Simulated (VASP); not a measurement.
# MgZnO2 (R-3m) in VASP: a series of runs

Aim: see how the results for MgZnO2 move with the level of theory and the settings. Levels: r2SCAN, PBE. Tasks: dielectric tensor.

Program: VASP 6.6.1. These are calculated values, not measurements. Logs are shortened: lines on timing, memory, paths and dates and some standing lists are left out, and cuts for length are marked.

## (1) Starting point

It takes space group R-3m (No. 166, trigonal). The conventional cell has a = 3.001 Å, b = 3.001 Å, c = 14.625 Å, α = 90.00°, β = 90.00°, γ = 120.00°. Mg (site symmetry -3m) is surrounded by 6 O at 2.10 Å. Zn (site symmetry -3m) has 6 O at 2.14 Å as nearest neighbours. O (site symmetry 3m) has 3 Mg at 2.10 Å and 3 Zn at 2.14 Å as nearest neighbours.

The cell comes from a database or a generator and needn't be the stable form of this composition.

## (2) Dielectric tensor, r2SCAN

File INCAR:

```
SYSTEM = MgZnO2
PREC = Accurate
ENCUT = 520
EDIFF = 1E-8
ISMEAR = 0
SIGMA = 0.01
LREAL = .False.
LASPH = .True.
NELM = 100
ALGO = Normal
ISIF = 2
LWAVE = .False.
LCHARG = .False.
METAGGA = R2SCAN
LMIXTAU = .True.
LCALCEPS = .True.
```

File KPOINTS:

```
Automatic mesh
0
Gamma
  8 8 8
  0 0 0
```

File POSCAR:

```
MgZnO2
1.0
    1.5003450122      0.8662245967      4.8749659892
   -1.5003450122      0.8662245967      4.8749659892
    0.0000000000     -1.7324491933      4.8749659892
Mg Zn O
1 1 2
Direct
    0.0000000000      0.0000000000      0.0000000000
    0.5000000000      0.5000000000      0.5000000000
    0.2522540991      0.2522540991      0.2522540991
    0.7477459009      0.7477459009      0.7477459009
```

Potentials or basis: VASP PAW PBE potentials, release 64 (Mg, Zn, O).

Started as:

```sh
> cat potpaw_PBE.64/Mg/POTCAR potpaw_PBE.64/Zn/POTCAR potpaw_PBE.64/O/POTCAR > POTCAR
> mpirun -np 1 vasp_std > vasp.out
```

OUTCAR:

```text
SYSTEM = MgZnO2
   PREC = Accurate
   ENCUT = 520
   EDIFF = 1E-8
   ISMEAR = 0
   LREAL = .False.
   LASPH = .True.
   NELM = 100
   ISIF = 2
   METAGGA = R2SCAN

 ion  position               nearest neighbor table
   1  0.000  0.000  0.000-   4 2.10   3 2.10   4 2.10   4 2.10   3 2.10   3 2.10   2 2.99   2 2.99
                             2 2.99   2 2.99   2 2.99   2 2.99
   2  0.500  0.500  0.500-   3 2.14   4 2.14   3 2.14   3 2.14   4 2.14   4 2.14   1 2.99   1 2.99
                             1 2.99   1 2.99   1 2.99   1 2.99
   3  0.252  0.252  0.252-   1 2.10   1 2.10   1 2.10   2 2.14   2 2.14   2 2.14
   4  0.748  0.748  0.748-   1 2.10   1 2.10   1 2.10   2 2.14   2 2.14   2 2.14

  LATTYP: Found a trigonal (rhomboedric) cell.
 ALAT       =     5.1736518634
 COS(alpha) =     0.8318031453

  Lattice vectors:

 A1 = (   1.5003450122,   0.8662245967,   4.8749659892)
 A2 = (  -1.5003450122,   0.8662245967,   4.8749659892)
 A3 = (   0.0000000000,  -1.7324491933,   4.8749659892)

Analysis of symmetry for initial positions (statically):
=====================================================================
 Subroutine PRICEL returns:
 Original cell was already a primitive cell.

 Routine SETGRP: Setting up the symmetry group for a
 trigonal (rhombohedral) supercell.

 Subroutine GETGRP returns: Found 12 space group operations
 (whereof 12 operations were pure point group operations)
 out of a pool of 12 trial point group operations.

The static configuration has the point symmetry D_3d.

Analysis of symmetry for dynamics (positions and initial velocities):
=====================================================================
 Subroutine PRICEL returns:
 Original cell was already a primitive cell.

 Routine SETGRP: Setting up the symmetry group for a
 trigonal (rhombohedral) supercell.

 Subroutine GETGRP returns: Found 12 space group operations
 (whereof 12 operations were pure point group operations)
 out of a pool of 12 trial point group operations.

The dynamic configuration has the point symmetry D_3d.

 Subroutine INISYM returns: Found 12 space group operations
 (whereof 12 operations are pure point group operations),
 and found     1 'primitive' translations

----------------------------------------------------------------------------------------

                                     Primitive cell

  volume of cell :      38.0141

  direct lattice vectors                    reciprocal lattice vectors
     1.500345012  0.866224597  4.874965989     0.333256682  0.192405835  0.068376545
    -1.500345012  0.866224597  4.874965989    -0.333256682  0.192405835  0.068376545
     0.000000000 -1.732449193  4.874965989     0.000000000 -0.384811670  0.068376545

  length of vectors
     5.173651863  5.173651863  5.173651863     0.390839319  0.390839319  0.390839319

  position of ions in fractional coordinates (direct lattice)
     0.000000000  0.000000000  0.000000000
     0.500000000  0.500000000  0.500000000
     0.252254099  0.252254099  0.252254099
     0.747745901  0.747745901  0.747745901

  ion indices of the primitive-cell ions
   primitive index   ion index
                 1           1
                 2           2
                 3           3
                 4           4

----------------------------------------------------------------------------------------

 KPOINTS: Automatic mesh

Automatic generation of k-mesh.
 Grid dimensions read from file:
 generate k-points for:    8    8    8

 Generating k-lattice:

  Cartesian coordinates                     Fractional coordinates (reciprocal lattice)
     0.041657085  0.024050729  0.008547068     0.125000000  0.000000000  0.000000000
    -0.041657085  0.024050729  0.008547068     0.000000000  0.125000000  0.000000000
     0.000000000 -0.048101459  0.008547068     0.000000000  0.000000000  0.125000000

  Length of vectors
[... 46 lines left out ...]
   PREC   = accura    normal or accurate (medium, high low for compatibility)
   ISTART =      0    job   : 0-new  1-cont  2-samecut
   ICHARG =      2    charge: 1-file 2-atom 10-const
   ISPIN  =      1    spin polarized calculation?
   LNONCOLLINEAR =      F non collinear calculations
   LSORBIT =      F    spin-orbit coupling
   LASPH  =      T    aspherical Exc in radial PAW
   ENCUT  =  520.0 eV  38.22 Ry    6.18 a.u.   9.62  9.62  9.62*2*pi/ulx,y,z
   NELM   =    100;   NELMIN=  2; NELMDL= -5     # of ELM steps
   EDIFF  = 0.1E-07   stopping-criterion for ELM
   LREAL  =      F    real-space projection
   EDIFFG = 0.1E-06   stopping-criterion for IOM
   NSW    =      0    number of steps for IOM
   IBRION =     -1    ionic relax: 0-MD 1-quasi-New 2-CG
   NFREE  =      0    steps in history (QN), initial steepest desc. (CG)
   ISIF   =      2    stress and relaxation
   ISYM   =      2    0-nonsym 1-usesym 2-fastsym
   POTIM  = 0.5000    time-step for ionic-motion
   TEBEG  =    0.0;   TEEND  =   0.0 temperature during run
   PSTRESS=    0.0 pullay stress
   NELECT =      26.0000    total number of electrons
   NUPDOWN=      -1.0000    fix difference up-down
   EMIN   =  10.00;   EMAX   =-10.00  energy-range for DOS
   EFERMI =   0.00;   METHOD = LEGACY
   ISMEAR =     0;   SIGMA  =   0.01  broadening in eV -4-tet -1-fermi 0-gaus
   EFERMI_NEDOS =   21; number of points for ismear=-14 and -15
   IALGO  =     38    algorithm
   IMIX   =      4    mixing-type and parameters
     AMIX     =   0.40;   BMIX     =  1.00
     AMIX_MAG =   1.60;   BMIX_MAG =  1.00
  volume/ion in A,a.u.               =       9.50        64.13
  Fermi-wavevector in a.u.,A,eV,Ry     =   1.442396  2.725733 28.306998  2.080506
  Thomas-Fermi vector in A             =   2.560921
   LORBIT       =      0    0 simple, 1 ext, 2 COOP (PROOUT), +10 PAW based schemes
   METAGGA = R2SCAN    functional components
   LHFCALC =     F    Hartree Fock is set to
   AEXX    =    0.0000 exact exchange contribution
   IVDW    =     0    specifies the selected vdW correction
   LEPSILON=     F    determine dielectric tensor
   LRPA    =     F    only Hartree local field effects (RPA)
   LRPA       =     F
 non-spin polarized calculation
 Gauss-broadening in eV      SIGMA  =   0.01
  energy-cutoff  :      520.00
  volume of cell :       38.01
 maximum number of plane-waves:      1046
 NGX is ok and might be reduce to    40
   NGX = 19   NGY = 19   NGZ = 19

 number of electron      25.9999999 magnetization

 Free energy of the ion-electron system (eV)
  ---------------------------------------------------
  ext. energy  EPLUGINS =         0.00000000
  ---------------------------------------------------
  free energy    TOTEN  =       -34.06871842 eV

  energy without entropy =      -34.06871842  energy(sigma->0) =      -34.06871842

 E-fermi :   2.7059     XC(G=0): -12.3912

 val. band max:        2.6529604424   @ k =   0.5000   0.5000   0.5000
 cond. band min:   10000.0000000000   @ k =   0.0000   0.0000   0.0000
 fundamental gap:   9997.3470395576
 Fermi energy:         2.7058555645

 k-point     1 :       0.0000    0.0000    0.0000
  band No.  band energies     occupation
      1     -16.2945      2.00000
      2     -14.9847      2.00000
      3      -3.6606      2.00000
      4      -2.2869      2.00000
      5      -2.2869      2.00000
      6      -1.5487      2.00000
[... 457 lines left out ...]
      4      -2.1746      2.00000
      5      -2.1707      2.00000
      6      -2.0921      2.00000
[... 9 lines left out ...]
     16   10000.0000      0.00000
     17   10000.0000      0.00000

 [... further k-points ...]

------------------------ aborting loop because EDIFF is reached ----------------------------------------

            Ionic dipole moment: p[ion]=(     0.00000    -0.00000   -87.74939 ) |e| Angst

 Total electronic dipole moment: p[elc]=(     3.00069     1.73245    -4.86952 ) |e| Angst

 MACROSCOPIC STATIC DIELECTRIC TENSOR (including local field effects)
 ------------------------------------------------------
           3.649841     0.000000     0.000000
           0.000000     3.649841     0.000000
           0.000000     0.000000     3.594328
 ------------------------------------------------------

 PIEZOELECTRIC TENSOR (including local field effects) (e Angst)
          XX          YY          ZZ          XY          YZ          ZX
  --------------------------------------------------------------------------------
  x     0.00000     0.00000     0.00000     0.00000     0.00000     0.00000
  y     0.00000     0.00000     0.00000     0.00000     0.00000     0.00000
  z     0.00000     0.00000     0.00000     0.00000     0.00000     0.00000

 PIEZOELECTRIC TENSOR (including local field effects) (C/m^2)
          XX          YY          ZZ          XY          YZ          ZX
  --------------------------------------------------------------------------------
  x     0.00000     0.00000     0.00000     0.00000     0.00000     0.00000
  y     0.00000     0.00000     0.00000     0.00000     0.00000     0.00000
  z     0.00000     0.00000     0.00000     0.00000     0.00000     0.00000

 BORN EFFECTIVE CHARGES (including local field effects) (in |e|, cummulative output)
 ---------------------------------------------------------------------------------
 ion    1
    1     2.00342     0.00000     0.00000
    2     0.00000     2.00342     0.00000
    3     0.00000     0.00000     2.30262
 ion    2
    1     2.30376     0.00000    -0.00000
    2     0.00000     2.30376     0.00000
    3     0.00000     0.00000     1.93629
 ion    3
    1    -2.15359     0.00000     0.00000
    2     0.00000    -2.15359    -0.00000
    3     0.00000    -0.00000    -2.11946
 ion    4
    1    -2.15359     0.00000     0.00000
    2     0.00000    -2.15359    -0.00000
    3     0.00000    -0.00000    -2.11946

  FORCE on cell =-STRESS in cart. coord.  units (eV):
  Direction    XX          YY          ZZ          XY          YZ          ZX
  --------------------------------------------------------------------------------------
  -------------------------------------------------------------------------------------
  Total        0.0269026      0.0269026      0.0068162      0.0000000      0.0000000      0.0000000
  in kB        1.1338609      1.1338609      0.2872807      0.0000000      0.0000000      0.0000000
  external PRESSURE =       0.8516675 kB  Pullay stress =       0.0000000 kB

 VOLUME and BASIS-vectors are now :
 -----------------------------------------------------------------------------
  energy-cutoff  :      520.00
  volume of cell :       38.01
      direct lattice vectors                 reciprocal lattice vectors
     1.500345012  0.866224597  4.874965989     0.333256682  0.192405835  0.068376545
    -1.500345012  0.866224597  4.874965989    -0.333256682  0.192405835  0.068376545
     0.000000000 -1.732449193  4.874965989     0.000000000 -0.384811670  0.068376545

 POSITION                                       TOTAL-FORCE (eV/Angst)
 -----------------------------------------------------------------------------------
      0.00000      0.00000      0.00000         0.000000      0.000000      0.000000
      0.00000      0.00000      7.31245        -0.000000      0.000000      0.000000
      0.00000      0.00000      3.68919         0.000000      0.000000      0.102820
      0.00000      0.00000     10.93571         0.000000     -0.000000     -0.102820
 -----------------------------------------------------------------------------------
    total drift:                                0.000000      0.000000      0.000000

  FREE ENERGIE OF THE ION-ELECTRON SYSTEM (eV)
  ---------------------------------------------------
  free  energy   TOTEN  =       -34.0687184193 eV

  energy  without entropy=      -34.0687184193  energy(sigma->0) =      -34.06871842
```

It took 78 min on 1 thread of Intel Xeon 6975P-C (Granite Rapids), shared host; peak memory 0.67 GiB.

What came out:

```yaml
Band_gap_on_the_k_mesh: 3.36 eV, indirect (least direct gap 3.70 eV)
Electronic_dielectric_tensor_diagonal: 3.65, 3.65, 3.59
Born_charges_mean_of_the_diagonal: Mg +2.10; Zn +2.18; O -2.14 e
```

Electronic dielectric tensor:
```
3.65 0.00 0.00
0.00 3.65 0.00
0.00 0.00 3.59
```

Born effective charge tensors (e):
atom 1, Mg
```
2.00 0.00 0.00
0.00 2.00 0.00
0.00 0.00 2.30
```
atom 2, Zn
```
2.30 0.00 0.00
0.00 2.30 0.00
0.00 0.00 1.94
```
atom 3, O
```
-2.15  0.00  0.00
 0.00 -2.15  0.00
 0.00  0.00 -2.12
```
atom 4, O
```
-2.15  0.00  0.00
 0.00 -2.15  0.00
 0.00  0.00 -2.12
```

Dipole moments of the cell (e·Å, modulo the quantum; the electronic one includes what the last applied field induces): ionic 0.000, 0.000, -87.749; electronic 3.001, 1.732, -4.870

Caveat: the PAW data sets were made with another functional, which shifts forces and pressure a little. A k mesh can miss the band edges.

## (3) Dielectric tensor, PBE

File INCAR:

```
SYSTEM = MgZnO2
ALGO = Fast ; EDIFF = 1E-8
ENCUT = 520 ; GGA = PE
ISIF = 2 ; ISMEAR = 0
LASPH = .True. ; LCHARG = .False.
LEPSILON = .True. ; LREAL = .False.
LWAVE = .False. ; NELM = 100
PREC = Accurate ; SIGMA = 0.01
```

File KPOINTS:

```
k-points
0
Gamma
  8 8 8
  0 0 0
```

POSCAR is that of step 2.

Potentials or basis: VASP PAW PBE potentials, release 64 (Mg, Zn, O).

Started as:

```sh
> cat potpaw_PBE.64/Mg/POTCAR potpaw_PBE.64/Zn/POTCAR potpaw_PBE.64/O/POTCAR > POTCAR
> mpirun -np 1 vasp_std > vasp.out
```

OUTCAR:

```text
SYSTEM = MgZnO2
   EDIFF = 1E-8
   ENCUT = 520
   GGA = PE
   ISIF = 2
   ISMEAR = 0
   LASPH = .True.
   LEPSILON = .True.
   LREAL = .False.
   NELM = 100
   PREC = Accurate

 ion  position               nearest neighbor table
   1  0.000  0.000  0.000-   4 2.10   3 2.10   4 2.10   4 2.10   3 2.10   3 2.10   2 2.99   2 2.99
                             2 2.99   2 2.99   2 2.99   2 2.99
   2  0.500  0.500  0.500-   3 2.14   4 2.14   3 2.14   3 2.14   4 2.14   4 2.14   1 2.99   1 2.99
                             1 2.99   1 2.99   1 2.99   1 2.99
   3  0.252  0.252  0.252-   1 2.10   1 2.10   1 2.10   2 2.14   2 2.14   2 2.14
   4  0.748  0.748  0.748-   1 2.10   1 2.10   1 2.10   2 2.14   2 2.14   2 2.14

  LATTYP: Found a trigonal (rhomboedric) cell.
 ALAT       =     5.1736518634
 COS(alpha) =     0.8318031453

  Lattice vectors:

 A1 = (   1.5003450122,   0.8662245967,   4.8749659892)
 A2 = (  -1.5003450122,   0.8662245967,   4.8749659892)
 A3 = (   0.0000000000,  -1.7324491933,   4.8749659892)

Analysis of symmetry for initial positions (statically):
=====================================================================
 Subroutine PRICEL returns:
 Original cell was already a primitive cell.

[... 722 lines left out ...]

 PIEZOELECTRIC TENSOR FIELD DIRECTION 3  (e Angst)
 -----------------------------------------------------------------------------
     0.00237 -0.00000  0.00000           (  0.00000 -0.00000  0.00000)
    -0.00000  0.00237  0.00000           ( -0.00000  0.00000 -0.00000)
     0.00000  0.00000  0.00045           (  0.00000 -0.00000 -0.00002)

 PIEZOELECTRIC TENSOR FIELD DIRECTION 3  (C/m^2)
 -----------------------------------------------------------------------------
     0.00100 -0.00000  0.00000
    -0.00000  0.00100  0.00000
     0.00000  0.00000  0.00019

 MACROSCOPIC STATIC DIELECTRIC TENSOR (including local field effects in DFT)
 ------------------------------------------------------
           3.994323     0.000000    -0.000000
           0.000000     3.994323     0.000000
           0.000000     0.000000     3.915868
 ------------------------------------------------------

 PIEZOELECTRIC TENSOR (including local field effects)  for field in x, y, z        (e  Angst)
          XX          YY          ZZ          XY          YZ          ZX
  --------------------------------------------------------------------------------
  x     0.00000     0.00000     0.00000     0.00000     0.00000     0.00000
  y     0.00000     0.00000     0.00000     0.00000     0.00000     0.00000
  z     0.00000     0.00000     0.00000     0.00000     0.00000     0.00000

 PIEZOELECTRIC TENSOR (including local field effects)  for field in x, y, z        (C/m^2)
          XX          YY          ZZ          XY          YZ          ZX
  --------------------------------------------------------------------------------
  x     0.00000     0.00000     0.00000     0.00000     0.00000     0.00000
  y     0.00000     0.00000     0.00000     0.00000     0.00000     0.00000
  z     0.00000     0.00000     0.00000     0.00000     0.00000     0.00000

 BORN EFFECTIVE CHARGES (including local field effects) (in |e|, cummulative output)
 ---------------------------------------------------------------------------------
 ion    1
    1     2.00581     0.00000     0.00000
    2     0.00000     2.00581     0.00000
    3     0.00000     0.00000     2.33304
 ion    2
    1     2.34503     0.00000     0.00000
    2     0.00000     2.34503     0.00000
    3     0.00000     0.00000     1.94426
 ion    3
    1    -2.17542     0.00000     0.00000
    2     0.00000    -2.17542    -0.00000
    3     0.00000    -0.00000    -2.13865
 ion    4
    1    -2.17542     0.00000     0.00000
    2     0.00000    -2.17542    -0.00000
    3     0.00000    -0.00000    -2.13865
```

OSZICAR:

```text
N       E                     dE             d eps       ncg     rms          rms(c)
DAV:   1     0.186090438148E+03    0.18609E+03   -0.14041E+04  2242   0.195E+03
[... 13 lines left out ...]
RMM:   5    -0.329623183003E+00   -0.12983E-01   -0.19391E-03  3813   0.429E-01    0.350E-02
RMM:   6    -0.330349975692E+00   -0.72679E-03   -0.16729E-04  3912   0.824E-02    0.192E-02
RMM:   7    -0.330563762815E+00   -0.21379E-03   -0.19256E-05  3847   0.331E-02    0.206E-03
RMM:   8    -0.330577887049E+00   -0.14124E-04    0.23461E-07  3945   0.597E-03    0.392E-04
RMM:   9    -0.330587123305E+00   -0.92363E-05    0.27482E-06  3959   0.168E-03    0.108E-04
RMM:  10    -0.330585212644E+00    0.19107E-05    0.30726E-06  3758   0.118E-03    0.277E-05
RMM:  11    -0.330585661602E+00   -0.44896E-06    0.37878E-06  2890   0.106E-03    0.984E-06
```

It took 7.8 min on 1 thread of Intel Xeon 6975P-C (Granite Rapids), shared host; peak memory 0.46 GiB.

Results:

```
Band gap on the k mesh                  : 2.65 eV, indirect (least direct gap 2.98 eV)
Electronic dielectric tensor (diagonal) : 3.99, 3.99, 3.92
Born charges (mean of the diagonal)     : Mg +2.11; Zn +2.21; O -2.16 e
```

Electronic dielectric tensor:
```
3.99 0.00 0.00
0.00 3.99 0.00
0.00 0.00 3.92
```

Born effective charge tensors (e):
atom 1, Mg
```
2.01 0.00 0.00
0.00 2.01 0.00
0.00 0.00 2.33
```
atom 2, Zn
```
2.35 0.00 0.00
0.00 2.35 0.00
0.00 0.00 1.94
```
atom 3, O
```
-2.18  0.00  0.00
 0.00 -2.18  0.00
 0.00  0.00 -2.14
```
atom 4, O
```
-2.18  0.00  0.00
 0.00 -2.18  0.00
 0.00  0.00 -2.14
```

Where the log of VASP gives a gap of about 10000 eV, its empty bands hold a placeholder energy. The results here don't use that gap.

A closer look at the VASP input:

There is a warning in the output of one of the VASP runs behind these results (MgZnO2, r2SCAN, 8×8×8 mesh):

```
One or more components of EFIELD_PEAD are too large for comfort. In
all probability, you are too near to the onset of Zener tunneling.
Possible SOLUTIONS:
) Choose a smaller electric field.
) Use a less dense grid of k-points.
```

The finite field is too strong for this gap and k mesh. Near the onset of Zener tunnelling the polarised state is no longer stable, and the response needn't be linear. A weaker field also needs a tight EDIFF, as the signal shrinks with it.

The run was repeated with this line in the INCAR, and nothing else changed:

```
EFIELD_PEAD = 0.002 0.002 0.002
```

The warning no longer appears.

|  | first run | second run |
| --- | --- | --- |
| electronic dielectric constant, mean of the diagonal | 3.63 | 3.63 |
| largest Born charge in size, mean of the diagonal (e) | 2.18 | 2.31 |

With the change the largest Born charge rises by 0.13 e. The weaker field's signal is nearer the noise of the electronic convergence, so the difference is a guide to the uncertainty rather than a correction.

Both runs used VASP 6.6.1, the later one in a build with local bug fixes that don't change this comparison. The second took 46 min on one core of an Intel Xeon 6975P-C, on a shared host.
